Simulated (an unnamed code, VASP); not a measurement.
# CdO at 8 levels of theory: results, times and hardware

The system is a crystal of composition CdO. A run at the G₀W₀@PBE level (2 atoms, 5×5×5 k mesh) needed 33 min in VASP, with 1 MPI rank on an Intel Xeon 6975P-C (Granite Rapids).

Starting cell: 2 atoms, space group Fm-3m, edges of 3.323 Å, angles of 60°, 12.97 Å³ per atom. Relaxations of cell and atoms, run with VASP 6.6.1. Settings: plane waves to 600 eV with PAW (Cd, O); no spin polarisation.

| Method | k mesh | Relaxed volume (Å³/atom) | Gap (eV) | Wall time | Hardware | Notes |
| --- | --- | --- | --- | --- | --- | --- |
| LDA | 12×12×12 | 12.59 | none | 49 s | 1 MPI rank, AMD EPYC 7R13 (Zen 3) |  |
| PBE-D3(BJ) | 12×12×12 | 13.31 | none | 66 s | 1 MPI rank, AMD EPYC 7R13 (Zen 3) |  |
| r²SCAN | 12×12×12 | 13.16 | 0.04 | 5.2 min | 1 MPI rank, AMD EPYC 7R13 (Zen 3) |  |
| HF | 5×5×5 | 13.37 | 9.15 | 14 min | 1 MPI rank, Intel Xeon Platinum 8488C (Sapphire Rapids) | PRECFOCK = Fast |
| HSE06 | 5×5×5 | 13.14 | 0.97 | 24 min | 1 MPI rank, Intel Xeon 6975P-C (Granite Rapids) |  |
| PBE0 | 5×5×5 | 13.13 | 1.65 | 17 min | 1 MPI rank, AMD EPYC 9R45 (Zen 5) |  |

No ratio to PBE-D3(BJ) is drawn for r²SCAN, HSE06 or PBE0, because of different hardware or settings or possibly different numbers of steps. The cell relaxes to 13.16 Å³ per atom with r²SCAN, against 13.31 with PBE-D3(BJ). The times of HF and PBE0 include a first step with PBE, which took 4.8 s and 4.3 s. The time of HSE06 includes a first relaxation with PBE, which took 23 s.

Another cell: 2 atoms, space group Fm-3m, edges of 3.317 Å, angles of 60°, 12.90 Å³ per atom. Single points with bands on a path, computed with the unnamed code. Settings: no spin polarisation.

| Method | Basis | k mesh | Gap (eV) | Pressure (GPa) | Hardware | Notes |
| --- | --- | --- | --- | --- | --- | --- |
| PBE | PAW (an earlier set), 420 eV | 16×16×16 | none | 7.1 | 4 threads, Intel Xeon 6975P-C (Granite Rapids) | also forces, stress, DOS and fields on a grid |
| r²SCAN | PAW, 500 eV | 9×9×9 | 0.16 | – | 1 × NVIDIA GB300 + 8 threads, Arm Neoverse V2 | also forces and populations |
| HF | PAW, 420 eV | 6×6×6 | 9.23 | – | 2 threads, Arm Neoverse N1 |  |
| HSE06 | PAW, 420 eV | 6×6×6 | 0.93 | – | 2 threads, Arm Neoverse N1 |  |

Another cell: 2 atoms, space group P1, edges of 3.321 Å, angles of 60°, 12.95 Å³ per atom. Single points, run with VASP 6.6.1. Settings: no spin polarisation.

| Method | Basis | k mesh | Gap (eV) | Pressure (GPa) | Largest force (eV/Å) | Wall time | Hardware | Notes |
| --- | --- | --- | --- | --- | --- | --- | --- | --- |
| PBE | PAW (Cd, O), 520 eV | 10×10×10 | 0.51 | 66.9 | 15.238 | 2.4 min | 1 MPI rank, AMD EPYC 9R45 (Zen 5) | also forces and stress |
| G₀W₀@PBE | PAW (Cd_GW, O_GW), 500 eV | 5×5×5 | 1.18 | – | – | 33 min | 1 MPI rank, Intel Xeon 6975P-C (Granite Rapids) | 255 bands; screening to 200 eV; PRECFOCK = Fast |

No ratio is drawn from the two times, since the runs differ in hardware and settings. The 1.18 eV of G₀W₀@PBE is a quasiparticle gap; its starting point has 0.51 eV. The forces show that the atoms are well away from equilibrium. Of the 33 min for G₀W₀@PBE, the GW step itself took 32 min.

Each step of the G₀W₀@PBE run was launched with `mpirun -np 1 vasp_std > vasp.out`.

Each time is the wall time of a single run on a host shared with other jobs, which makes it rough. Gaps are read on the k mesh, which can miss the band edges. Results belong to these settings; their convergence is not shown here.

Checking the settings:

The output of one of the VASP runs behind these results (CdO, GW on PBE, 5×5×5 mesh) holds a warning:

```
Automatic setting of frequency mesh for GW failed. Frequency mesh
properly not suitable for determining QP energies. Consider
increasing number of kpoints.
```

The frequency grid, with NOMEGA = 48 and OMEGAMAX left to VASP, is too coarse for a Kohn–Sham gap of 0.51 eV. The warning speaks of k-points, but it appears when OMEGAMAX/NOMEGA is more than about half the Kohn–Sham gap, and a denser frequency grid ends it on the same k mesh.

The run was repeated with these lines in the INCAR, all else as before:

```
NOMEGA = 128
OMEGAMAX = 30
```

The warning no longer appears. A third run, with NOMEGA = 224, tests whether that is enough.

|  | first run | second run | third run |
| --- | --- | --- | --- |
| quasiparticle gap (eV) | 1.18 | 1.16 | 1.14 |
| least direct quasiparticle gap (eV) | 1.51 | 1.49 | 1.47 |

Here the coarse grid did little harm: the three values of the gap lie within 0.04 eV, and those of the direct gap within 0.04 eV. That could only be known by checking. The k mesh, the bands and the response cutoff are unchanged, so this says nothing about their convergence.

All runs used VASP 6.6.1, the later ones in a build with local bug fixes that don't change this comparison. The second took 58 min on one core of an Intel Xeon 6975P-C, on a shared host.

Command line of one of the unnamed-code runs: `dft run in.yaml --threads 8 --pin off --max-ram 118750MiB --runs-dir r --events-out ev --progress --plain --backend cuda --devices 0,`
